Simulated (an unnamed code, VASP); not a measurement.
# Mo (Mo(100) film of 3 layers) in two plane-wave programs, part 2 of 2

One calculation is typed for both programs; each brings its own data sets. How far apart do they land? The structure shown is the start of the unnamed-code relaxation below; VASP solves that cell, so the two are compared at the walk's first step.

VASP 6.6.1 and the unnamed code.

So far. Step 3 (VASP: single point, LDA, start cell, pair 1): The run ends at a pressure of -4.93 GPa, with forces up to 1.9 eV/Å.

## (6) VASP: single point, LDA, start cell, pair 2

Level of this step: LDA; plane waves and PAW (Mo_sv) (VASP).

The same cell, functional (in two slightly different forms), mesh and smearing now go to VASP, with its own data sets.

Contents of INCAR:

```
SYSTEM = Mo
PREC = Accurate
ENCUT = 400
EDIFF = 1E-06
NELM = 120
ISMEAR = 1
SIGMA = 0.2
LREAL = .FALSE.
ALGO = Normal
GGA = CA
NBANDS = 27
LASPH = .TRUE.
LORBIT = 11
LWAVE = .FALSE.
LCHARG = .FALSE.
ISIF = 2
LDIPOL = .TRUE.
IDIPOL = 3
DIPOL = 0.5 0.5 0.235
LVHAR = .TRUE.
GGA_COMPAT = .FALSE.
NELMDL = -8
KPAR = 2
```

Contents of POSCAR:

```
Mo
1.0
    2.9528260000      0.0000000000      0.0000000000
    0.0000000000      2.9528260000      0.0000000000
    0.0000000000      0.0000000000     30.1000000000
Mo
3
Direct
    0.0000000000      0.0000000000      0.1842135216
    0.5000000000      0.5000000000      0.2350498339
    0.0000000000      0.0000000000      0.2858861462
```

Contents of KPOINTS:

```
Automatic mesh
0
Gamma
10 10 1
0 0 0
```

PAW data sets: Mo_sv (LDA family, release 64).

Started as:

```sh
$ mpirun -np 2 vasp_std
```

Numbers of over 12 decimals in the logs are rounded to 6 here.

The log of the run:

```text
[... set-up lines as in an earlier step ...]
 entering main loop
       N       E                     dE             d eps       ncg     rms          rms(c)
DAV:   1     0.255954910481E+03    0.25595E+03   -0.24305E+04  1798   0.104E+03
DAV:   2    -0.275757275243E+02   -0.28353E+03   -0.28019E+03  1460   0.322E+02
DAV:   3    -0.351202445392E+02   -0.75445E+01   -0.72992E+01  1291   0.472E+01
DAV:   4    -0.353748905948E+02   -0.25465E+00   -0.24699E+00  1590   0.630E+00
[...]
DAV:  26    -0.320159250230E+02   -0.11496E-05   -0.35516E-08   603   0.122E-03    0.753E-04
DAV:  27    -0.320159262487E+02   -0.12257E-05   -0.47313E-08   628   0.670E-04    0.468E-04
DAV:  28    -0.320159265036E+02   -0.25489E-06   -0.14039E-08   603   0.111E-03
   1 F= -.32015927E+02 E0= -.32013925E+02  d E =-.600527E-02
```

OUTCAR, selected parts (step 6):

```text
  Total        0.1040046      0.1040046      0.1068565      0.0000000      0.0000000      0.0000000
  in kB        0.6349230      0.6349230      0.6523330      0.0000000      0.0000000      0.0000000
  external PRESSURE =       0.6407263 kB  Pullay stress =       0.0000000 kB

 POSITION                                       TOTAL-FORCE (eV/Angst)
 -----------------------------------------------------------------------------------
      0.00000      0.00000      5.54483         0.000000     -0.000000     -0.113431
      1.47641      1.47641      7.07500         0.000000      0.000000      0.000000
      0.00000      0.00000      8.60517         0.000000      0.000000      0.113431
 -----------------------------------------------------------------------------------
    total drift:                               -0.000000      0.000000      0.000231

  FREE ENERGIE OF THE ION-ELECTRON SYSTEM (eV)
  ---------------------------------------------------
  free  energy   TOTEN  =       -32.0159265036 eV

  energy  without entropy=      -32.0099212293  energy(sigma->0) =      -32.01392475

[... 3 further parts left out ...]
[key lines of the parts left out:]
E-fermi :  -1.4487
```

The run ends at a pressure of 0.06 GPa, with forces up to 0.11 eV/Å.

## (7) Differences

Forces (eV/Å; atoms numbered as in POSCAR):

```csv
atom,"unnamed code x, y, z","VASP x, y, z"
Mo1,"0.000, 0.000, -0.021","0.000, 0.000, -0.113"
Mo2,"0.000, 0.000, 0.000","0.000, 0.000, 0.000"
Mo3,"0.000, 0.000, 0.021","0.000, 0.000, 0.113"
```

The forces differ by 44 meV/Å r.m.s., where the r.m.s. force is 0.010 eV/Å in the unnamed code and 0.053 eV/Å in VASP: the atoms lie near their places of rest in the unnamed code, so a percentage would say little (all taken over all components). With vacuum in the cell, a pressure given here is an average over mostly empty space and none of the material.

## (8) the unnamed code: relaxation, LDA

The two programs are compared at the cell with which this relaxation starts, whose forces are those of its first step.

The structure compared here is the start of the unnamed-code relaxation; VASP solves that cell, so the two are compared at the walk's first step.

Contents of input.yaml:

```yaml
crystal:
  lattice:
    - [2.8940020412, 0.0, 0.0]
    - [0.0, 2.8940020412, 0.0]
    - [0.0, 0.0, 30.099999972]
  atoms:
    - { symbol: Mo, position: [0.0, 0.0, 0.1812306955] }
    - { symbol: Mo, position: [0.5, 0.5, 0.2350498341] }
    - { symbol: Mo, position: [0.0, 0.0, 0.2888689728] }
  periodic: [true, true, false]
kpoints:
  mp_grid: { grid: [10, 10, 1] }
hamiltonian:
  xc: lda
scf:
  occupations: { method: gaussian, width: 0.1 }
output:
  forces: true
  stress: true
  eigenvalues: true
  write_density: true
  write_potential: true
  elf: true
  volumetric_format: npy
relax:
  adjacent_minimum: "off"
  f_tol: 0.005
  max_steps: 80
  cell: { stress_2d_tol: 0.02 }
```

Started as:

```sh
$ dft run input.yaml --threads 4 --pin off --max-ram 16384MiB --backend cpu --events-out ev --progress --plain --runs-dir out
```

The log of the run:

```text
[...]
Crystal: 3 atoms, lattice volume = 252.095 Å³
Basis set: ecut = 420 eV, 4913 PW (Γ)
Bands: 26, of which v1, the nominal top of the filled ones, is band 21 counted from 1 (20 counted from 0)
Symmetry: 16 space group operations
[...]
k-points: 21 of 100
[...]
k-point 20: bands = [... 17 lower, -6.5118, -6.5118, -3.0294, -3.0294, -2.8774, -2.4990, -1.7030, -1.4307, ... 1 higher]
--- Relaxed structure (9 steps of the walk, 7 accepted, 1 SCFs on fresh bases) ---
[...]
cell:  # Å, volume = 262.4474 Å³
    - [2.952826, 0, 0]
    - [0, 2.952826, 0]
    - [0, 0, 30.099999972]
  atoms:
    - { symbol: Mo, position: [0, 0, 0.184214] }
    - { symbol: Mo, position: [0.5, 0.5, 0.235050] }
    - { symbol: Mo, position: [0, 0, 0.285886] }
[key lines of the parts left out:]
SCF converged after 8 iterations
Free energy (F): -14524.187922 eV
Fermi energy:    -4.558962 eV
P = ½ c Tr σ = -0.0011 N/m
```

The job ended after 26 s (4 threads of Arm Neoverse V1, shared host; peak memory 0.58 GiB).

## (9) VASP: single point, LDA, start cell, pair 3

The same cell, functional (in two slightly different forms), mesh and smearing now go to VASP, with its own data sets.

INCAR, as its differences from that of step 6:

```diff
@@ -5,4 +5,4 @@
 NELM = 120
-ISMEAR = 1
-SIGMA = 0.2
+ISMEAR = 0
+SIGMA = 0.1
 LREAL = .FALSE.
```

Contents of POSCAR:

```
Mo
1.0
    2.8940020000      0.0000000000      0.0000000000
    0.0000000000      2.8940020000      0.0000000000
    0.0000000000      0.0000000000     30.1000000000
Mo
3
Direct
    0.0000000000      0.0000000000      0.1812306977
    0.5000000000      0.5000000000      0.2350498339
    0.0000000000      0.0000000000      0.2888689701
```

KPOINTS is that of step 6.

Started as:

```sh
$ mpirun -np 2 vasp_std
```

The log of the run:

```text
[... set-up lines as in an earlier step ...]
 entering main loop
       N       E                     dE             d eps       ncg     rms          rms(c)
DAV:   1     0.260202746440E+03    0.26020E+03   -0.24341E+04  1790   0.104E+03
DAV:   2    -0.271174651719E+02   -0.28732E+03   -0.28319E+03  1406   0.327E+02
DAV:   3    -0.352050001324E+02   -0.80875E+01   -0.77708E+01  1375   0.480E+01
DAV:   4    -0.354346126719E+02   -0.22961E+00   -0.22585E+00  1477   0.623E+00
[...]
DAV:  26    -0.320039580607E+02   -0.32871E-05   -0.79688E-08   653   0.795E-04    0.245E-04
DAV:  27    -0.320039599300E+02   -0.18693E-05   -0.61131E-08   645   0.771E-04    0.104E-04
DAV:  28    -0.320039606264E+02   -0.69645E-06   -0.11443E-08   597   0.335E-04
   1 F= -.32003961E+02 E0= -.31991234E+02  d E =-.254532E-01
```

OUTCAR, selected parts (step 9):

```text
  Total        0.0289450      0.0289450     -0.3709164      0.0000000      0.0000000      0.0000000
  in kB        0.1839585      0.1839585     -2.3573411      0.0000000      0.0000000      0.0000000
  external PRESSURE =      -0.6631414 kB  Pullay stress =       0.0000000 kB

 POSITION                                       TOTAL-FORCE (eV/Angst)
 -----------------------------------------------------------------------------------
      0.00000      0.00000      5.45504        -0.000000      0.000000      0.040564
      1.44700      1.44700      7.07500         0.000000      0.000000     -0.000000
      0.00000      0.00000      8.69496         0.000000      0.000000     -0.040564
 -----------------------------------------------------------------------------------
    total drift:                               -0.000000      0.000000      0.000031

  FREE ENERGIE OF THE ION-ELECTRON SYSTEM (eV)
  ---------------------------------------------------
  free  energy   TOTEN  =       -32.0039606264 eV

  energy  without entropy=      -31.9785074537  energy(sigma->0) =      -31.99123404

[... 1 part as in an earlier step ...]

[... 2 further parts left out ...]
[key lines of the parts left out:]
E-fermi :  -1.3030
```

The run ends at a pressure of -0.07 GPa, with forces up to 0.041 eV/Å.

## (10) Comparison

At this near-relaxed geometry the largest component of a force difference is 92 meV/Å. With vacuum in the cell, a pressure given here is an average over mostly empty space and none of the material.

## (11) What came out

| Quantity | Value |
| --- | --- |
| r.m.s. force difference (single point, LDA, start cell, pair 1) | 2.9 % of the r.m.s. force |
| r.m.s. force difference (single point, LDA, start cell, pair 2) | 44 meV/Å |
| r.m.s. force difference (single point, LDA, start cell, pair 3) | 43 meV/Å |

What this shows: The r.m.s. force difference is 44 meV/Å (single point, LDA, start cell, pair 2), beyond the 12 meV/Å picked in this series as the mark of a large difference. What causes the difference of the single point, LDA, start cell, pair 2 pair stays open here. What causes the difference of the single point, LDA, start cell, pair 3 pair stays open here. 4 further runs of this series are not shown here. Such differences can come from data sets, numerical settings and the points named under the comparisons, not from the functional's error against experiment.

[Lines on the potential files, build, host, timing and source positions are cut from VASP's logs without a mark.]

[Logs are printed without paths, hosts, clocks, repeated set-up lines and the standing remarks that a program may print on its own settings, such as how far it seeks lower states.]

[Hosts, paths, dates, database ids (printed as entryN), source tags and the programs' standing remarks are cut or masked in the printed files.]
